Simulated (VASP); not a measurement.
# GaN (Fm-3m) in VASP: G0W0 quasiparticle levels with PBE

Aim: the G0W0 quasiparticle levels of GaN with PBE.

Program: VASP 6.6.1. These are calculated values, not measurements. Logs are shortened: lines on timing, memory, paths and dates and some standing lists are left out, and cuts for length are marked.

## (1) The cell of the first run

It takes space group Fm-3m (No. 225, cubic). Conventional cell: a = 4.217 Å, b = 4.217 Å, c = 4.217 Å, α = 90.00°, β = 90.00°, γ = 90.00°. Within 2.8 Å of Ga (site symmetry m-3m) lie 6 N at 2.11 Å. N (site symmetry m-3m) has 6 Ga at 2.11 Å within 2.8 Å.

## (2) G0W0 quasiparticle levels, PBE

File POSCAR:

```
GaN
1.0
    0.0000000000      2.1085152350      2.1085152350
    2.1085152350      0.0000000000      2.1085152350
    2.1085152350      2.1085152350      0.0000000000
Ga N
1 1
Direct
    0.0000000000      0.0000000000      0.0000000000
    0.5000000000      0.5000000000      0.5000000000
```

File INCAR.step1:

```
SYSTEM = GaN
ALGO = Normal ; EDIFF = 1E-8
ENCUT = 500 ; GGA = PE
ISMEAR = 0 ; LASPH = .True.
LCHARG = .False. ; LREAL = .False.
LWAVE = .True. ; NELM = 100
PREC = Accurate ; SIGMA = 0.01
```

File INCAR.step2:

```
SYSTEM = GaN
ALGO = Exact ; EDIFF = 1E-8
ENCUT = 500 ; GGA = PE
ISMEAR = 0 ; ISTART = 1
LASPH = .True. ; LCHARG = .False.
LOPTICS = .True. ; LREAL = .False.
LWAVE = .True. ; NBANDS = 69
NELM = 1 ; PREC = Accurate
SIGMA = 0.01
```

File INCAR.step3:

```
SYSTEM = GaN
ALGO = EVGW0 ; EDIFF = 1E-8
ENCUT = 500 ; ENCUTGW = 80.0
GGA = PE ; ISMEAR = 0
ISTART = 1 ; LASPH = .True.
LCHARG = .False. ; LREAL = .False.
LWAVE = .False. ; NBANDS = 69
NBANDSGW = 17 ; NELMGW = 1
NOMEGA = 48 ; PREC = Accurate
PRECFOCK = Fast ; SIGMA = 0.01
```

File KPOINTS:

```
k-points
0
Gamma
  4 4 4
  0 0 0
```

Potentials or basis: VASP PAW PBE potentials, release 64 (Ga_d_GW, N_GW).

Run with:

```bash
cat potpaw_PBE.64/Ga_d_GW/POTCAR potpaw_PBE.64/N_GW/POTCAR > POTCAR
cp INCAR.step1 INCAR
mpirun -np 1 vasp_std > vasp.out
cp INCAR.step2 INCAR
mpirun -np 1 vasp_std > vasp.out
cp INCAR.step3 INCAR
mpirun -np 1 vasp_std > vasp.out
```

OUTCAR:

```text
SYSTEM = GaN
   EDIFF = 1E-8
   ENCUT = 500
   ENCUTGW = 80.0
   GGA = PE
   ISMEAR = 0
   ISTART = 1
   LASPH = .True.
   LREAL = .False.
   NELMGW = 1
   PREC = Accurate
   PRECFOCK = Fast

 ion  position               nearest neighbor table
   1  0.000  0.000  0.000-   2 2.11   2 2.11   2 2.11   2 2.11   2 2.11   2 2.11
   2  0.500  0.500  0.500-   1 2.11   1 2.11   1 2.11   1 2.11   1 2.11   1 2.11

  LATTYP: Found a face centered cubic cell.
 ALAT       =     4.2170304700

  Lattice vectors:

 A1 = (   0.0000000000,   2.1085152350,   2.1085152350)
 A2 = (   2.1085152350,   0.0000000000,   2.1085152350)
 A3 = (   2.1085152350,   2.1085152350,   0.0000000000)

Analysis of symmetry for initial positions (statically):
=====================================================================
 Subroutine PRICEL returns:
 Original cell was already a primitive cell.

 Routine SETGRP: Setting up the symmetry group for a
 face centered cubic supercell.

 Subroutine GETGRP returns: Found 48 space group operations
 (whereof 48 operations were pure point group operations)
 out of a pool of 48 trial point group operations.

The static configuration has the point symmetry O_h .

Analysis of symmetry for dynamics (positions and initial velocities):
=====================================================================
 Subroutine PRICEL returns:
 Original cell was already a primitive cell.

 Routine SETGRP: Setting up the symmetry group for a
 face centered cubic supercell.

 Subroutine GETGRP returns: Found 48 space group operations
 (whereof 48 operations were pure point group operations)
 out of a pool of 48 trial point group operations.

The dynamic configuration has the point symmetry O_h .

 Subroutine INISYM returns: Found 48 space group operations
 (whereof 48 operations are pure point group operations),
 and found     1 'primitive' translations

----------------------------------------------------------------------------------------

                                     Primitive cell

  volume of cell :      18.7482

  direct lattice vectors                    reciprocal lattice vectors
     0.000000000  2.108515235  2.108515235    -0.237133691  0.237133691  0.237133691
     2.108515235  0.000000000  2.108515235     0.237133691 -0.237133691  0.237133691
     2.108515235  2.108515235  0.000000000     0.237133691  0.237133691 -0.237133691

  length of vectors
     2.981890842  2.981890842  2.981890842     0.410727601  0.410727601  0.410727601

  position of ions in fractional coordinates (direct lattice)
     0.000000000  0.000000000  0.000000000
     0.500000000  0.500000000  0.500000000

  ion indices of the primitive-cell ions
   primitive index   ion index
                 1           1
                 2           2

----------------------------------------------------------------------------------------

 KPOINTS: k-points

Automatic generation of k-mesh.
 Grid dimensions read from file:
 generate k-points for:    4    4    4

 Generating k-lattice:

  Cartesian coordinates                     Fractional coordinates (reciprocal lattice)
    -0.059283423  0.059283423  0.059283423     0.250000000  0.000000000  0.000000000
     0.059283423 -0.059283423  0.059283423     0.000000000  0.250000000  0.000000000
     0.059283423  0.059283423 -0.059283423     0.000000000  0.000000000  0.250000000

  Length of vectors
     0.102681900  0.102681900  0.102681900

  Shift w.r.t. Gamma in fractional coordinates (k-lattice)
     0.000000000  0.000000000  0.000000000

 Subroutine IBZKPT returns following result:
 ===========================================

 Found      8 irreducible k-points:

 Following reciprocal coordinates:
            Coordinates               Weight
  0.000000  0.000000  0.000000      1.000000
  0.250000  0.000000  0.000000      8.000000
  0.500000  0.000000  0.000000      4.000000
  0.250000  0.250000  0.000000      6.000000
  0.500000  0.250000  0.000000     24.000000
 -0.250000  0.250000  0.000000     12.000000
  0.500000  0.500000  0.000000      3.000000
 -0.250000  0.500000  0.250000      6.000000
   k-points           NKPTS =      8   k-points in BZ     NKDIM =     64   number of bands    NBANDS=     69
   number of dos      NEDOS =    301   number of ions     NIONS =      2
   total plane-waves  NPLWV =  13824
   dimension x,y,z NGX =    24 NGY =   24 NGZ =   24
   dimension x,y,z NGXF=    48 NGYF=   48 NGZF=   48
   ions per type =               1   1
   NGX,Y,Z   is equivalent  to a cutoff of  13.38, 13.38, 13.38 a.u.
   NGXF,Y,Z  is equivalent  to a cutoff of  26.76, 26.76, 26.76 a.u.
 SYSTEM =  GaN
   PREC   = accura    normal or accurate (medium, high low for compatibility)
   ISTART =      1    job   : 0-new  1-cont  2-samecut
   ICHARG =      0    charge: 1-file 2-atom 10-const
   ISPIN  =      1    spin polarized calculation?
   LNONCOLLINEAR =      F non collinear calculations
   LSORBIT =      F    spin-orbit coupling
   LASPH  =      T    aspherical Exc in radial PAW
   ENCUT  =  500.0 eV  36.75 Ry    6.06 a.u.   5.44  5.44  5.44*2*pi/ulx,y,z
   NELM   =     60;   NELMIN=  2; NELMDL=  0     # of ELM steps
   EDIFF  = 0.1E-07   stopping-criterion for ELM
   LREAL  =      F    real-space projection
   EDIFFG = 0.1E-06   stopping-criterion for IOM
   NSW    =      0    number of steps for IOM
   IBRION =     -1    ionic relax: 0-MD 1-quasi-New 2-CG
   NFREE  =      0    steps in history (QN), initial steepest desc. (CG)
   ISIF   =      0    stress and relaxation
   ISYM   =      3    0-nonsym 1-usesym 2-fastsym
   POTIM  = 0.5000    time-step for ionic-motion
   TEBEG  =    0.0;   TEEND  =   0.0 temperature during run
   PSTRESS=    0.0 pullay stress
   NELECT =      18.0000    total number of electrons
   NUPDOWN=      -1.0000    fix difference up-down
   EMIN   =  10.00;   EMAX   =-10.00  energy-range for DOS
   EFERMI =   0.00;   METHOD = LEGACY
   ISMEAR =     0;   SIGMA  =   0.01  broadening in eV -4-tet -1-fermi 0-gaus
   EFERMI_NEDOS =   21; number of points for ismear=-14 and -15
   IALGO  =     38    algorithm
   IMIX   =      4    mixing-type and parameters
     AMIX     =   0.40;   BMIX     =  1.00
     AMIX_MAG =   1.60;   BMIX_MAG =  1.00
  volume/ion in A,a.u.               =       9.37        63.26
  Fermi-wavevector in a.u.,A,eV,Ry     =   1.615024  3.051952 35.488101  2.608302
  Thomas-Fermi vector in A             =   2.709838
   LORBIT       =      0    0 simple, 1 ext, 2 COOP (PROOUT), +10 PAW based schemes
   GGA     = PE    functional components
   LHFCALC =     T    Hartree Fock is set to
   PRECFOCK=fast      Normal, Fast or Accurate (Low or Medium for compatibility)
   ENCUT4O =  -1.0   cutoff for four orbital integrals eV
   NKREDX  =     1    reduce k-point grid by
   NKREDY  =     1    reduce k-point grid by
   NKREDZ  =     1    reduce k-point grid by
   AEXX    =    1.0000 exact exchange contribution
   HFSCREEN=    0.0000 screening length (either q_TF or 0.3 A-1)
   HFSCREENC=   0.0000 screening length for correlation (either q_TF or 0.3 A-1)
   ENCUTFOCK=  -1.0 apply spherical cutoff to Coloumb kernel
   IVDW    =     0    specifies the selected vdW correction
   LEPSILON=     F    determine dielectric tensor
   LRPA    =     F    only Hartree local field effects (RPA)
   LRPAFORCE           =     F    calculate RPA forces
   ENCUTGW             =  80.0    cutoff for response function in eV
   ENCUTGWSOFT         =  64.0    soft cutoff for Coulomb kernel in GW response function in eV
   ENCUTLF             =  -1.0    cutoff for local field effects
   NELMGW              =     1    number of iterations in solving QP/BSE equation
   NELMHF              =     1    number of iterations in the inner HF iteration
   NKREDLFX            =     1    NKREDLFY  =   1   NKREDLFZ  =   1
 non-spin polarized calculation
 Gauss-broadening in eV      SIGMA  =   0.01
  energy-cutoff  :      500.00
  volume of cell :       18.75
 maximum number of plane-waves:       531
 NGX is ok and might be reduce to    24
  NGX = 12; NGY = 12; NGZ = 12
   NGX = 11   NGY = 11   NGZ = 11
 maximum number of plane-waves:        34
 NGX is ok and might be reduce to    10

 QP shifts <psi_nk| G(iteration)W_0 |psi_nk>: iteration 1
 for sc-GW calculations column KS-energies equals QP-energies in previous step
 and V_xc(KS)=  KS-energies - (<T + V_ion + V_H > + <T+V_H+V_ion>^1  + <V_x>^1)

 k-point   1 :       0.0000    0.0000    0.0000
  band No.  KS-energies  QP-energies   sigma(KS)   V_xc(KS)     V^pw_x(r,r')   Z            occupation Imag(sigma)

      1      -9.5544     -10.4168     -15.7338     -14.5245     -24.3765       0.7131       2.0000       1.3893
      2      -6.3393      -9.8074     -26.3476     -21.6467     -34.9668       0.7378       2.0000       0.2514
      3      -6.3393      -9.8074     -26.3476     -21.6467     -34.9668       0.7378       2.0000       0.2514
      4      -6.3393      -9.8074     -26.3476     -21.6467     -34.9668       0.7378       2.0000       0.2514
      5      -6.2413      -9.8109     -26.6825     -21.8506     -35.4549       0.7388       2.0000       0.2998
      6      -6.2413      -9.8109     -26.6825     -21.8506     -35.4549       0.7388       2.0000       0.2998
[... 9 lines left out ...]
     16      23.6729      24.4773     -11.6908     -12.7378      -4.4880       0.7683       0.0000      -0.5822
     17      23.8790      23.9552      -9.1513      -9.2482      -2.5327       0.7873       0.0000      -0.3535

 k-point   2 :       0.2500    0.0000    0.0000
  band No.  KS-energies  QP-energies   sigma(KS)   V_xc(KS)     V^pw_x(r,r')   Z            occupation Imag(sigma)

      1      -8.3847      -9.2070     -16.0987     -14.9292     -24.5265       0.7031       2.0000       1.2466
      2      -6.3820      -9.8622     -26.3614     -21.6359     -35.0931       0.7365       2.0000       0.2979
      3      -6.3820      -9.8622     -26.3614     -21.6359     -35.0931       0.7365       2.0000       0.2979
      4      -6.3769      -9.7933     -26.1190     -21.4859     -34.7245       0.7374       2.0000       0.2683
      5      -6.2102      -9.7319     -26.5880     -21.8260     -35.2711       0.7395       2.0000       0.2667
      6      -6.2102      -9.7319     -26.5880     -21.8260     -35.2711       0.7395       2.0000       0.2667
[... 9 lines left out ...]
     16      25.5406      26.0386     -11.8012     -12.4258      -5.5174       0.7972       0.0000      -0.4477
     17      32.5217      33.0162     -10.4579     -11.0694      -3.2064       0.8088       0.0000      -1.0095

 k-point   3 :       0.5000    0.0000    0.0000
  band No.  KS-energies  QP-energies   sigma(KS)   V_xc(KS)     V^pw_x(r,r')   Z            occupation Imag(sigma)

      1      -6.5454      -9.8416     -25.4660     -20.9824     -34.0021       0.7352       2.0000       0.3073
      2      -6.4936      -9.9233     -26.1720     -21.5005     -34.9355       0.7342       2.0000       0.3200
      3      -6.4936      -9.9233     -26.1720     -21.5005     -34.9355       0.7342       2.0000       0.3200
      4      -6.3692      -7.1250     -17.2143     -16.1428     -25.4507       0.7053       2.0000       1.0386
      5      -6.1079      -9.6351     -26.7096     -21.9387     -35.3861       0.7393       2.0000       0.2571
      6      -6.1079      -9.6351     -26.7096     -21.9387     -35.3861       0.7393       2.0000       0.2571
[... 9 lines left out ...]
     16      30.6808      31.2673     -12.5170     -13.2680      -4.9810       0.7810       0.0000      -1.0496
     17      32.7922      33.5196     -11.0206     -11.9226      -3.6922       0.8064       0.0000      -1.1342

 k-point   4 :       0.2500    0.2500    0.0000
  band No.  KS-energies  QP-energies   sigma(KS)   V_xc(KS)     V^pw_x(r,r')   Z            occupation Imag(sigma)

      1      -8.3045      -9.4700     -17.6239     -15.9798     -26.2129       0.7089       2.0000       1.1100
      2      -6.4299      -9.8728     -26.1734     -21.5045     -34.7755       0.7374       2.0000       0.2548
      3      -6.2133      -9.6977     -26.4942     -21.7763     -35.1275       0.7385       2.0000       0.2515
      4      -6.2133      -9.6977     -26.4942     -21.7763     -35.1275       0.7385       2.0000       0.2515
      5      -6.1847      -9.7679     -26.7562     -21.9113     -35.5360       0.7396       2.0000       0.2990
      6      -6.1233      -9.1764     -24.6916     -20.5364     -33.2262       0.7348       2.0000       0.4366
[... 37 lines left out ...]
      2      -6.4108      -9.8731     -26.3301     -21.6149     -35.1361       0.7343       2.0000       0.3283
      3      -6.4052      -9.7240     -25.6833     -21.1733     -34.2519       0.7359       2.0000       0.3049
      4      -6.3540      -9.7896     -26.1753     -21.5182     -34.7796       0.7377       2.0000       0.2637
      5      -6.1856      -9.6833     -26.5592     -21.8291     -35.1940       0.7395       2.0000       0.2478
      6      -5.4521      -8.0160     -23.3885     -19.9112     -31.7282       0.7373       2.0000       0.5301
[... 9 lines left out ...]
     16      28.2472      28.7636     -12.1326     -12.7949      -4.8496       0.7797       0.0000      -0.8410
     17      33.9393      34.8926     -11.0163     -12.1842      -3.9763       0.8162       0.0000      -1.0523

 k-point   7 :       0.5000    0.5000    0.0000
  band No.  KS-energies  QP-energies   sigma(KS)   V_xc(KS)     V^pw_x(r,r')   Z            occupation Imag(sigma)

      1      -8.0413     -10.2566     -22.1204     -18.9880     -31.1083       0.7072       2.0000       0.6856
      2      -6.5220      -9.9310     -25.9932     -21.3609     -34.5773       0.7359       2.0000       0.2583
      3      -6.1286      -9.7133     -26.8235     -21.9726     -35.6123       0.7390       2.0000       0.2983
      4      -6.0539      -9.5708     -26.7344     -21.9804     -35.3885       0.7398       2.0000       0.2465
      5      -6.0539      -9.5708     -26.7344     -21.9804     -35.3885       0.7398       2.0000       0.2465
      6      -3.2238      -5.1761     -22.5852     -19.9705     -30.5250       0.7467       2.0000       0.5567
[... 9 lines left out ...]
     16      35.1824      36.3051     -13.3266     -14.6849      -6.5868       0.8265       0.0000      -1.2001
     17      37.1527      37.9198      -9.8965     -10.8366      -2.6896       0.8160       0.0000      -1.1035

 k-point   8 :      -0.2500    0.5000    0.2500
  band No.  KS-energies  QP-energies   sigma(KS)   V_xc(KS)     V^pw_x(r,r')   Z            occupation Imag(sigma)

      1      -7.7083     -10.0279     -22.5399     -19.2825     -31.4797       0.7121       2.0000       0.6485
      2      -6.3318      -9.7684     -26.2038     -21.5467     -34.8067       0.7379       2.0000       0.2606
      3      -6.3318      -9.7684     -26.2038     -21.5467     -34.8067       0.7379       2.0000       0.2606
      4      -6.3150      -9.8052     -26.4441     -21.7032     -35.2414       0.7362       2.0000       0.3222
      5      -6.0538      -9.5723     -26.7355     -21.9805     -35.3906       0.7400       2.0000       0.2461
      6      -3.4507      -5.3057     -22.3337     -19.8340     -30.3625       0.7421       2.0000       0.5845
[... 9 lines left out ...]
     16      35.0817      36.2002     -13.0907     -14.4328      -5.9185       0.8334       0.0000      -1.4229
     17      37.5524      38.8075     -12.7718     -14.2965      -4.6380       0.8232       0.0000      -1.8653
```

It took 35 s on 1 thread of Intel Xeon 6975P-C, shared host; peak memory 0.18 GiB.

Results:

```
Band gap on the k mesh, mean-field level : 0.72 eV, indirect (least direct gap 2.80 eV)
Quasiparticle gap                        : 1.53 eV
Least direct quasiparticle gap           : 3.64 eV
```

Mean-field levels at points of the mesh, in eV from the valence-band top:
```csv
k point,band 7,band 8,band 9,band 10,band 11,band 12
"(0.00, 0.00, 0.00)",-0.34,-0.34,-0.34,2.46,14.75,14.75
"(0.50, 0.00, 0.00)",-8.19,0.00,0.00,4.84,9.22,9.22
"(0.50, 0.50, 0.00)",-7.05,-2.91,-2.91,0.72,7.91,12.17
```

Caveat: the k points lie up to 0.65 Å⁻¹ apart; screening cutoff and mesh are small and nothing is extrapolated, so the quasiparticle values aren't converged.

Follow-up:

There is a warning in the output of the VASP run above:

```
Automatic setting of frequency mesh for GW failed. Frequency mesh
properly not suitable for determining QP energies. Consider
increasing number of kpoints.
```

The frequency grid, with NOMEGA = 48 and OMEGAMAX left to VASP, is too coarse for a Kohn–Sham gap of 0.72 eV. The warning speaks of k-points, but it appears when OMEGAMAX/NOMEGA is more than about half the Kohn–Sham gap, and a denser frequency grid ends it on the same k mesh.

So the calculation was run again with these lines in the INCAR, all else as before:

```
NOMEGA = 96
OMEGAMAX = 30
```

The warning no longer appears. A third run, with NOMEGA = 192, tests whether that is enough.

|  | first run | second run | third run |
| --- | --- | --- | --- |
| quasiparticle gap (eV) | 1.53 | 1.55 | 1.53 |
| least direct quasiparticle gap (eV) | 3.64 | 3.62 | 3.61 |

Here the coarse grid did little harm: the three values of the gap lie within 0.02 eV, and those of the direct gap within 0.03 eV. That could only be known by checking. The k mesh, the bands and the response cutoff are unchanged, so this says nothing about their convergence.

All runs used VASP 6.6.1, the later ones in a build with local bug fixes that don't change this comparison. The second took 48 s on one core of an Intel Xeon Platinum 8375C, on a shared host.
